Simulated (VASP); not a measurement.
# AgOs4 (Im-3m) in VASP: further runs

The runs below take AgOs4 through single point, relaxation of cell and atoms, with PBE.

Everything below comes from runs of VASP 6.6.1. Logs are shortened: lines on timing, memory, paths and dates and some standing lists are left out, and cuts for length are marked.

### Step 1. The cell of the first run

It takes space group Im-3m (No. 229, cubic). The conventional cell has a = 5.350 Å, b = 5.350 Å, c = 5.350 Å, α = 90.00°, β = 90.00°, γ = 90.00°. Within 3.1 Å of Ag (site symmetry m-3m) lie 8 Os at 2.32 Å. Os (site symmetry -3m) has 2 Ag at 2.32 Å and 6 Os at 2.68 Å within 3.1 Å.

### Step 2. Single point, PBE

Contents of INCAR:

```
SYSTEM = AgOs4
ALGO = Fast
EDIFF = 1E-6
ENCUT = 520
GGA = PE
ISIF = 2
ISMEAR = 0
LASPH = .True.
LCHARG = .False.
LREAL = .False.
LWAVE = .False.
NBANDS = 30
NELM = 60
PREC = Accurate
SIGMA = 0.1
```

Contents of KPOINTS:

```
k-points
0
Gamma
  4 4 4
  0 0 0
```

Contents of POSCAR:

```
AgOs4
1.0
   -2.6750253000      2.6750253000      2.6750253000
    2.6750253000     -2.6750253000      2.6750253000
    2.6750253000      2.6750253000     -2.6750253000
Ag Os
1 4
Direct
    0.0000000000      0.0000000000      0.0000000000
    0.0000000000      0.0000000000      0.5000000000
    0.5000000000      0.0000000000      0.0000000000
    0.5000000000      0.5000000000      0.5000000000
    0.0000000000      0.5000000000      0.0000000000
```

Potentials or basis: VASP PAW PBE potentials, release 64 (Ag, Os).

The run is started by

```bash
> cat potpaw_PBE.64/Ag/POTCAR potpaw_PBE.64/Os/POTCAR > POTCAR
> mpirun -np 1 vasp_std > vasp.out
```

OUTCAR:

```text
SYSTEM = AgOs4
   EDIFF = 1E-6
   ENCUT = 520
   GGA = PE
   ISIF = 2
   ISMEAR = 0
   LASPH = .True.
   LREAL = .False.
   NELM = 60
   PREC = Accurate

 ion  position               nearest neighbor table
   1  0.000  0.000  0.000-   2 2.32   3 2.32   4 2.32   5 2.32   2 2.32   5 2.32   3 2.32   4 2.32

   2  0.000  0.000  0.500-   1 2.32   1 2.32   4 2.68   5 2.68   3 2.68   5 2.68   3 2.68   4 2.68

   3  0.500  0.000  0.000-   1 2.32   1 2.32   4 2.68   5 2.68   4 2.68   2 2.68   2 2.68   5 2.68

   4  0.500  0.500  0.500-   1 2.32   1 2.32   3 2.68   5 2.68   3 2.68   5 2.68   2 2.68   2 2.68

   5  0.000  0.500  0.000-   1 2.32   1 2.32   3 2.68   4 2.68   2 2.68   2 2.68   4 2.68   3 2.68

  LATTYP: Found a body centered cubic cell.
 ALAT       =     5.3500506000

  Lattice vectors:

 A1 = (  -2.6750253000,   2.6750253000,   2.6750253000)
 A2 = (   2.6750253000,  -2.6750253000,   2.6750253000)
 A3 = (   2.6750253000,   2.6750253000,  -2.6750253000)

Analysis of symmetry for initial positions (statically):
=====================================================================
 Subroutine PRICEL returns:
 Original cell was already a primitive cell.

 Routine SETGRP: Setting up the symmetry group for a
 body centered cubic supercell.

 Subroutine GETGRP returns: Found 48 space group operations
 (whereof 48 operations were pure point group operations)
 out of a pool of 48 trial point group operations.

The static configuration has the point symmetry O_h .

Analysis of symmetry for dynamics (positions and initial velocities):
=====================================================================
 Subroutine PRICEL returns:
 Original cell was already a primitive cell.

 Routine SETGRP: Setting up the symmetry group for a
 body centered cubic supercell.

 Subroutine GETGRP returns: Found 48 space group operations
 (whereof 48 operations were pure point group operations)
 out of a pool of 48 trial point group operations.

The dynamic configuration has the point symmetry O_h .

 Subroutine INISYM returns: Found 48 space group operations
 (whereof 48 operations are pure point group operations),
 and found     1 'primitive' translations

----------------------------------------------------------------------------------------

                                     Primitive cell

  volume of cell :      76.5674

  direct lattice vectors                    reciprocal lattice vectors
    -2.675025300  2.675025300  2.675025300     0.000000000  0.186914120  0.186914120
     2.675025300 -2.675025300  2.675025300     0.186914120  0.000000000  0.186914120
     2.675025300  2.675025300 -2.675025300     0.186914120  0.186914120  0.000000000

  length of vectors
     4.633279731  4.633279731  4.633279731     0.264336484  0.264336484  0.264336484

  position of ions in fractional coordinates (direct lattice)
     0.000000000  0.000000000  0.000000000
     0.000000000  0.000000000  0.500000000
     0.500000000  0.000000000  0.000000000
     0.500000000  0.500000000  0.500000000
     0.000000000  0.500000000  0.000000000

  ion indices of the primitive-cell ions
   primitive index   ion index
                 1           1
                 2           2
                 3           3
                 4           4
                 5           5

----------------------------------------------------------------------------------------

 KPOINTS: k-points

Automatic generation of k-mesh.
 Grid dimensions read from file:
 generate k-points for:    4    4    4

 Generating k-lattice:

  Cartesian coordinates                     Fractional coordinates (reciprocal lattice)
     0.000000000  0.046728530  0.046728530     0.250000000  0.000000000  0.000000000
     0.046728530  0.000000000  0.046728530     0.000000000  0.250000000  0.000000000
     0.046728530  0.046728530  0.000000000     0.000000000  0.000000000  0.250000000

  Length of vectors
     0.066084121  0.066084121  0.066084121

  Shift w.r.t. Gamma in fractional coordinates (k-lattice)
     0.000000000  0.000000000  0.000000000

 Subroutine IBZKPT returns following result:
 ===========================================

 Found      8 irreducible k-points:

 Following reciprocal coordinates:
            Coordinates               Weight
  0.000000  0.000000  0.000000      1.000000
  0.250000  0.000000  0.000000     12.000000
  0.500000  0.000000  0.000000      6.000000
  0.250000  0.250000  0.000000     24.000000
  0.250000  0.250000  0.250000      2.000000
 -0.250000  0.250000  0.250000      6.000000
  0.500000  0.500000  0.250000     12.000000
  0.500000  0.500000  0.500000      1.000000
   k-points           NKPTS =      8   k-points in BZ     NKDIM =      8   number of bands    NBANDS=     30
   number of dos      NEDOS =    301   number of ions     NIONS =      5
   total plane-waves  NPLWV =  46656
   dimension x,y,z NGX =    36 NGY =   36 NGZ =   36
   dimension x,y,z NGXF=    72 NGYF=   72 NGZF=   72
[... 50 lines left out ...]
 NGX is ok and might be reduce to    36
   NGX = 17   NGY = 17   NGZ = 17

 number of electron      43.0000000 magnetization

 Free energy of the ion-electron system (eV)
  ---------------------------------------------------
  ext. energy  EPLUGINS =         0.00000000
  ---------------------------------------------------
  free energy    TOTEN  =       -33.32454037 eV

  energy without entropy =      -33.28550845  energy(sigma->0) =      -33.30502441

 E-fermi :   8.5033     XC(G=0): -13.1901

 val. band max:        8.4043581941   @ k =   0.5000   0.0000   0.0000
 cond. band min:       8.5282825294   @ k =   0.2500   0.2500   0.0000
 fundamental gap:      0.1239243353
 Fermi energy:         8.5033161117

 k-point     1 :       0.0000    0.0000    0.0000
  band No.  band energies     occupation
      1      -1.7635      2.00000
      2      -1.4352      2.00000
      3      -1.4352      2.00000
      4      -1.4352      2.00000
      5      -1.0216      2.00000
      6      -1.0216      2.00000
[... 22 lines left out ...]
     29      12.4295      0.00000
     30      12.4300      0.00000

 k-point     2 :       0.2500    0.0000    0.0000
  band No.  band energies     occupation
      1      -1.4043      2.00000
      2      -1.2502      2.00000
      3      -0.6658      2.00000
      4      -0.6233      2.00000
      5      -0.5705      2.00000
      6      -0.5566      2.00000
[... 22 lines left out ...]
     29      13.4948      0.00000
     30      13.7204      0.00000

 k-point     3 :       0.5000    0.0000    0.0000
  band No.  band energies     occupation
      1      -1.3024      2.00000
      2      -1.0553      2.00000
      3      -0.0348      2.00000
      4       0.0409      2.00000
      5       0.5007      2.00000
      6       2.0065      2.00000
[... 22 lines left out ...]
     29      14.3268      0.00000
     30      14.3560      0.00000

 k-point     4 :       0.2500    0.2500    0.0000
  band No.  band energies     occupation
      1      -1.1420      2.00000
      2      -0.6503      2.00000
      3      -0.2336      2.00000
      4       0.0017      2.00000
      5       0.0289      2.00000
      6       1.3021      2.00000
[... 22 lines left out ...]
     29      12.1513      0.00000
     30      16.6385      0.00000

 k-point     5 :       0.2500    0.2500    0.2500
  band No.  band energies     occupation
      1      -0.4459      2.00000
      2      -0.4459      2.00000
      3      -0.4459      2.00000
      4       0.0676      2.00000
      5       0.0676      2.00000
      6       1.2540      2.00000
[... 22 lines left out ...]
     29       9.0255      0.00000
     30      20.8145      0.00000

 k-point     6 :      -0.2500    0.2500    0.2500
  band No.  band energies     occupation
      1      -0.6957      2.00000
      2      -0.6957      2.00000
      3      -0.3578      2.00000
      4      -0.3373      2.00000
      5      -0.2785      2.00000
      6       0.0861      2.00000
[... 22 lines left out ...]
     29      13.8704      0.00000
     30      13.8704      0.00000

 k-point     7 :       0.5000    0.5000    0.2500
  band No.  band energies     occupation
      1      -0.4959      2.00000
      2      -0.3730      2.00000
      3       0.3216      2.00000
      4       0.3411      2.00000
      5       0.6509      2.00000
      6       2.0323      2.00000
[... 22 lines left out ...]
     29      14.0105      0.00000
     30      14.8622      0.00000

 k-point     8 :       0.5000    0.5000    0.5000
  band No.  band energies     occupation
      1       0.7440      2.00000
      2       0.7440      2.00000
      3       0.8501      2.00000
      4       0.8501      2.00000
      5       0.8501      2.00000
      6       1.8586      2.00000
[... 22 lines left out ...]
     29      13.9303      0.00000
     30      13.9303      0.00000

------------------------ aborting loop because EDIFF is reached ----------------------------------------

  FORCE on cell =-STRESS in cart. coord.  units (eV):
  Direction    XX          YY          ZZ          XY          YZ          ZX
  --------------------------------------------------------------------------------------
  -------------------------------------------------------------------------------------
  Total       28.6183547     28.6183547     28.6183547     -0.0000000     -0.0000000      0.0000000
  in kB      598.8410617    598.8410617    598.8410617     -0.0000000     -0.0000000      0.0000000
  external PRESSURE =     598.8410617 kB  Pullay stress =       0.0000000 kB

 VOLUME and BASIS-vectors are now :
 -----------------------------------------------------------------------------
  energy-cutoff  :      520.00
  volume of cell :       76.57
      direct lattice vectors                 reciprocal lattice vectors
    -2.675025300  2.675025300  2.675025300     0.000000000  0.186914120  0.186914120
     2.675025300 -2.675025300  2.675025300     0.186914120  0.000000000  0.186914120
     2.675025300  2.675025300 -2.675025300     0.186914120  0.186914120  0.000000000

 POSITION                                       TOTAL-FORCE (eV/Angst)
 -----------------------------------------------------------------------------------
      0.00000      0.00000      0.00000        -0.000000      0.000000      0.000000
      1.33751      1.33751     -1.33751         0.000000      0.000000     -0.000000
     -1.33751      1.33751      1.33751        -0.000000     -0.000000      0.000000
      1.33751      1.33751      1.33751        -0.000000      0.000000      0.000000
      1.33751     -1.33751      1.33751         0.000000     -0.000000     -0.000000
 -----------------------------------------------------------------------------------
    total drift:                               -0.000000     -0.000000      0.000000

  FREE ENERGIE OF THE ION-ELECTRON SYSTEM (eV)
  ---------------------------------------------------
  free  energy   TOTEN  =       -33.3245403701 eV

  energy  without entropy=      -33.2855084474  energy(sigma->0) =      -33.30502441
```

It took 21 s on 1 thread of Intel Xeon Platinum 8488C (Sapphire Rapids), shared host; peak memory 0.2 GiB.

Results:

```yaml
Free_energy: -33.3245 eV
Pressure: 59.9 GPa
```

Levels at points of the mesh, in eV from the Fermi level:
| k point | band 18 | band 19 | band 20 | band 21 | band 22 | band 23 | band 24 | band 25 | band 26 | band 27 |
| --- | --- | --- | --- | --- | --- | --- | --- | --- | --- | --- |
| (0.00, 0.00, 0.00) | 0.94 | 0.94 | 0.94 | 2.20 | 2.20 | 2.20 | 2.49 | 2.49 | 2.49 | 3.55 |
| (0.50, 0.00, 0.00) | -1.81 | -1.26 | -1.16 | -0.82 | -0.51 | -0.17 | -0.10 | 0.41 | 0.55 | 2.51 |
| (0.50, 0.50, 0.50) | -1.66 | -0.97 | -0.97 | -0.97 | -0.33 | -0.33 | 0.65 | 1.96 | 1.96 | 3.76 |

Caveat: the k points lie up to 0.42 Å⁻¹ apart; spin-orbit coupling is left out, which moves the levels of the heavy elements.

### Step 3. Single point, PBE

This run uses another cell than the first one, of 18.47 Å³/atom, 1.206 times its volume.

Contents of INCAR:

```
PREC = Accurate
ENCUT = 520
EDIFF = 1E-6
ISMEAR = 0
SIGMA = 0.1
LREAL = F
LASPH = T
NELM = 100
ALGO = Normal
ISIF = 2
LWAVE = F
LCHARG = F
GGA = PE
NBANDS = 30
```

Contents of KPOINTS:

```
regular mesh
0
Gamma
  4 4 4
```

POSCAR: that of step 2 with these lines changed.

```diff
@@ -2,5 +2,5 @@
 1.0
-   -2.6750253000      2.6750253000      2.6750253000
-    2.6750253000     -2.6750253000      2.6750253000
-    2.6750253000      2.6750253000     -2.6750253000
+   -2.8472500238      2.8472500238      2.8472500238
+    2.8472500238     -2.8472500238      2.8472500238
+    2.8472500238      2.8472500238     -2.8472500238
 Ag Os
```

Potentials or basis: VASP PAW PBE potentials, release 64 (Ag, Os).

The run is started by

```bash
> cat potpaw_PBE.64/Ag/POTCAR potpaw_PBE.64/Os/POTCAR > POTCAR
> mpirun -np 1 vasp_std > vasp.out
```

Run time: 27 s. Hardware: 1 thread of Intel Xeon Platinum 8488C (Sapphire Rapids), shared host; peak memory 0.24 GiB.

Results (log left out):

* Free energy: -35.7790 eV
* Pressure: -0.1 GPa

Levels at points of the mesh, in eV from the Fermi level:
| k point | band 18 | band 19 | band 20 | band 21 | band 22 | band 23 | band 24 | band 25 |
| --- | --- | --- | --- | --- | --- | --- | --- | --- |
| (0.00, 0.00, 0.00) | 0.65 | 0.65 | 0.65 | 1.71 | 1.71 | 1.71 | 1.91 | 1.91 |
| (0.50, 0.00, 0.00) | -1.32 | -1.10 | -0.93 | -0.62 | -0.36 | -0.14 | -0.07 | 0.31 |
| (0.50, 0.50, 0.50) | -1.22 | -0.69 | -0.69 | -0.69 | 0.10 | 0.10 | 0.54 | 1.41 |

Caveat: the k points lie up to 0.39 Å⁻¹ apart; spin-orbit coupling is left out, which moves the levels of the heavy elements.

### Step 4. Relaxation of cell and atoms, PBE

Contents of INCAR:

```
ALGO = Normal
EDIFF = 1E-6
EDIFFG = -0.04
ENCUT = 600
GGA = PE
IBRION = 2
ISIF = 3
ISMEAR = 0
LASPH = True
LCHARG = False
LREAL = False
LWAVE = False
NELM = 60
NSW = 90
PREC = Accurate
SIGMA = 0.1
```

Contents of KPOINTS:

```
k-points
0
Gamma
  4 4 4
```

POSCAR: that of step 3 with these lines changed.

```diff
@@ -2,5 +2,5 @@
 1.0
-   -2.8472500238      2.8472500238      2.8472500238
-    2.8472500238     -2.8472500238      2.8472500238
-    2.8472500238      2.8472500238     -2.8472500238
+   -2.6750253000      2.6750253000      2.6750253000
+    2.6750253000     -2.6750253000      2.6750253000
+    2.6750253000      2.6750253000     -2.6750253000
 Ag Os
```

The run is started by

```bash
> cat potpaw_PBE.64/Ag/POTCAR potpaw_PBE.64/Os/POTCAR > POTCAR
> mpirun -np 1 vasp_std > vasp.out
```

Wall time 1.9 min (1 thread of Intel Xeon Platinum 8488C (Sapphire Rapids), shared host); peak memory 0.26 GiB.

It converged, with:

```yaml
Free_energy: -35.7565 eV
Relaxed_volume: 18.46 Å³/atom
Relaxed_cell: a = 4.931 Å, b = 4.931 Å, c = 4.931 Å, α = 109.47°, β = 109.47°, γ = 109.47°
Space_group_after_relaxing_to_0.05_Å: Im-3m (No. 229)
Energy_gained_by_relaxing: 489.7 meV/atom
Ionic_steps: 5
Pressure_after_relaxing: 0.0 GPa
```

Step by step:
```csv
step,energy change (eV),largest force (eV/Å),pressure (GPa),volume (Å³)
1,0.0000,0.0000,59.97,76.57
2,7.4901,0.0000,-26.40,159.27
3,-2.3328,0.0000,-8.25,96.59
4,-2.4399,0.0000,-2.37,93.43
5,-2.4485,0.0000,0.04,92.29
```

Final structure:
```cif
data_structure
_symmetry_space_group_name_H-M 'P 1'
_symmetry_Int_Tables_number 1
_cell_length_a 4.9308
_cell_length_b 4.9308
_cell_length_c 4.9308
_cell_angle_alpha 109.471
_cell_angle_beta 109.471
_cell_angle_gamma 109.471
_cell_volume 92.29
loop_
_atom_site_label
_atom_site_type_symbol
_atom_site_fract_x
_atom_site_fract_y
_atom_site_fract_z
_atom_site_occupancy
Ag1 Ag 0.00000 0.00000 0.00000 1
Os1 Os 0.00000 0.00000 0.50000 1
Os2 Os 0.50000 0.00000 0.00000 1
Os3 Os 0.50000 0.50000 0.50000 1
Os4 Os 0.00000 0.50000 0.00000 1
```

Levels at points of the mesh, in eV from the Fermi level:
```
           k point  band 17  band 18  band 19  band 20  band 21  band 22  band 23  band 24  band 25
(0.00, 0.00, 0.00)    -0.35     0.64     0.64     0.64     1.71     1.71     1.71     1.91     2.60
(0.50, 0.00, 0.00)    -1.56    -1.33    -1.10    -0.94    -0.62    -0.37    -0.15    -0.07     0.30
(0.50, 0.50, 0.50)    -1.23    -1.23    -0.70    -0.70    -0.70     0.09     0.09     0.53     1.41
```

Caveat: the k points lie up to 0.39 Å⁻¹ apart in the final cell; the volume moved by over 15 % at a fixed basis, so the end points are rough; the bands computed are all filled at some k points, so no gap is given; spin-orbit coupling is left out, which moves the levels of the heavy elements.

### Step 5. Single point, PBE, collinear spin, ferromagnetic start

This run uses another cell than the first one, of 18.47 Å³/atom, 1.206 times its volume.

Contents of INCAR:

```
ALGO = Fast
EDIFF = 1E-7
ENCUT = 520
GGA = PE
ISIF = 2
ISMEAR = 0
ISPIN = 2
LASPH = True
LCHARG = False
LMAXMIX = 4
LORBIT = 11
LREAL = False
LWAVE = False
MAGMOM = 0 1 1 1 1
NBANDS = 34
NELM = 150
PREC = Accurate
SIGMA = 0.1
```

KPOINTS is that of step 4.

POSCAR: that of step 4 with these lines changed.

```diff
@@ -2,5 +2,5 @@
 1.0
-   -2.6750253000      2.6750253000      2.6750253000
-    2.6750253000     -2.6750253000      2.6750253000
-    2.6750253000      2.6750253000     -2.6750253000
+   -2.8472500238      2.8472500238      2.8472500238
+    2.8472500238     -2.8472500238      2.8472500238
+    2.8472500238      2.8472500238     -2.8472500238
 Ag Os
```

The run is started by

```bash
> cat potpaw_PBE.64/Ag/POTCAR potpaw_PBE.64/Os/POTCAR > POTCAR
> mpirun -np 1 vasp_std > vasp.out
```

Run time: 1.7 min. Hardware: 1 thread of Intel Xeon Platinum 8488C (Sapphire Rapids), shared host; peak memory 0.3 GiB.

Results (log left out):

- Free energy: -35.7790 eV
- Pressure: -0.1 GPa
- Net moment: 0.00 μB per cell
- Valence electrons inside the program's atomic spheres: Ag 10.65; Os 6.94

Levels at points of the mesh, in eV from the Fermi level:
Spin up:
| k point | band 19 | band 20 | band 21 | band 22 | band 23 | band 24 |
| --- | --- | --- | --- | --- | --- | --- |
| (0.00, 0.00, 0.00) | 0.65 | 0.65 | 1.71 | 1.71 | 1.71 | 1.91 |
| (0.50, 0.00, 0.00) | -1.10 | -0.93 | -0.62 | -0.36 | -0.14 | -0.07 |
| (0.50, 0.50, 0.50) | -0.69 | -0.69 | -0.69 | 0.10 | 0.10 | 0.54 |
Spin down:
```tsv
k point	band 17	band 18	band 19	band 20	band 21	band 22	band 23	band 24	band 25	band 26
(0.00, 0.00, 0.00)	-0.34	0.65	0.65	0.65	1.71	1.71	1.71	1.91	1.91	1.91
(0.50, 0.00, 0.00)	-1.55	-1.32	-1.10	-0.93	-0.62	-0.36	-0.14	-0.07	0.31	0.41
(0.50, 0.50, 0.50)	-1.22	-1.22	-0.69	-0.69	-0.69	0.10	0.10	0.54	1.41	1.41
```

Caveat: the k points lie up to 0.39 Å⁻¹ apart; spin-orbit coupling is left out, which moves the levels of the heavy elements.

### Step 6. The runs side by side

| task | spin | cell | cutoff (eV) | gap on the mesh (eV) | pressure (GPa) |
| --- | --- | --- | --- | --- | --- |
| single point | off | a = 4.633 Å, angles 109.5°, 5 atoms | 520 | none | 59.9 |
| single point | off | a = 4.932 Å, angles 109.5°, 5 atoms | 520 | none | -0.1 |
| relaxation of cell and atoms | off | relaxed from a = 4.633 Å, angles 109.5°, 5 atoms | 600 | - | 0.0 |
| single point | collinear, ferromagnetic start | a = 4.932 Å, angles 109.5°, 5 atoms | 520 | none | -0.1 |

Alike in all rows: level PBE; potentials or basis VASP PAW PBE potentials, release 64 (Ag, Os); k mesh 4 × 4 × 4; smearing gaussian 0.1 eV.

Caveats: all runs use coarse meshes; spin-orbit coupling is left out, which moves the levels of the heavy elements; the volume moved by over 15 % at a fixed basis, so the end points are rough (some runs); the bands computed are all filled at some k points, so no gap is given (some runs).

Total energies depend on the potentials used, so only differences within one code and one set of settings carry meaning.

A closer look at the VASP input:

The output of one of the VASP runs behind these results (AgOs4, PBE, 4×4×4 mesh) holds a warning:

```
Your highest band is occupied at some k-points! Unless you are
performing a calculation for an insulator or semiconductor, without
unoccupied bands, you have included TOO FEW BANDS!! Please increase
the parameter NBANDS in file INCAR to ensure that the highest band
is unoccupied at all k-points. It is always recommended to include
a few unoccupied bands to accelerate the convergence of
molecular-dynamics runs (even for insulators or semiconductors),
since the presence of unoccupied bands improves wavefunction
prediction and helps to suppress 'band-crossings'.
```

With 25 bands the highest one wasn't always empty. A run without an empty band can't tell whether further states should be occupied, and if they should, its results are off.

The run was repeated with this line in the INCAR, and nothing else changed:

```
NBANDS = 35
```

The warning no longer appears.

|  | first run | second run |
| --- | --- | --- |
| energy per atom, σ → 0 (eV) | -7.1460 | -7.1492 |
| relaxed volume per atom (Å³) | 18.46 | 18.45 |
| relaxed length of the first cell vector (Å) | 4.931 | 4.930 |

With the change the energy per atom falls by 0.0032 eV. As far as this setting goes, the second run's values are the better ones. But the second run ends far from its input cell, whose plane waves it kept, so it should be relaxed again from there. The other settings and the input cell are as before, and weren't tested.

Both runs used VASP 6.6.1, the later one in a build with local bug fixes that don't change this comparison. The second took 133 s on one core of an Intel Xeon Platinum 8259CL, on a shared host.
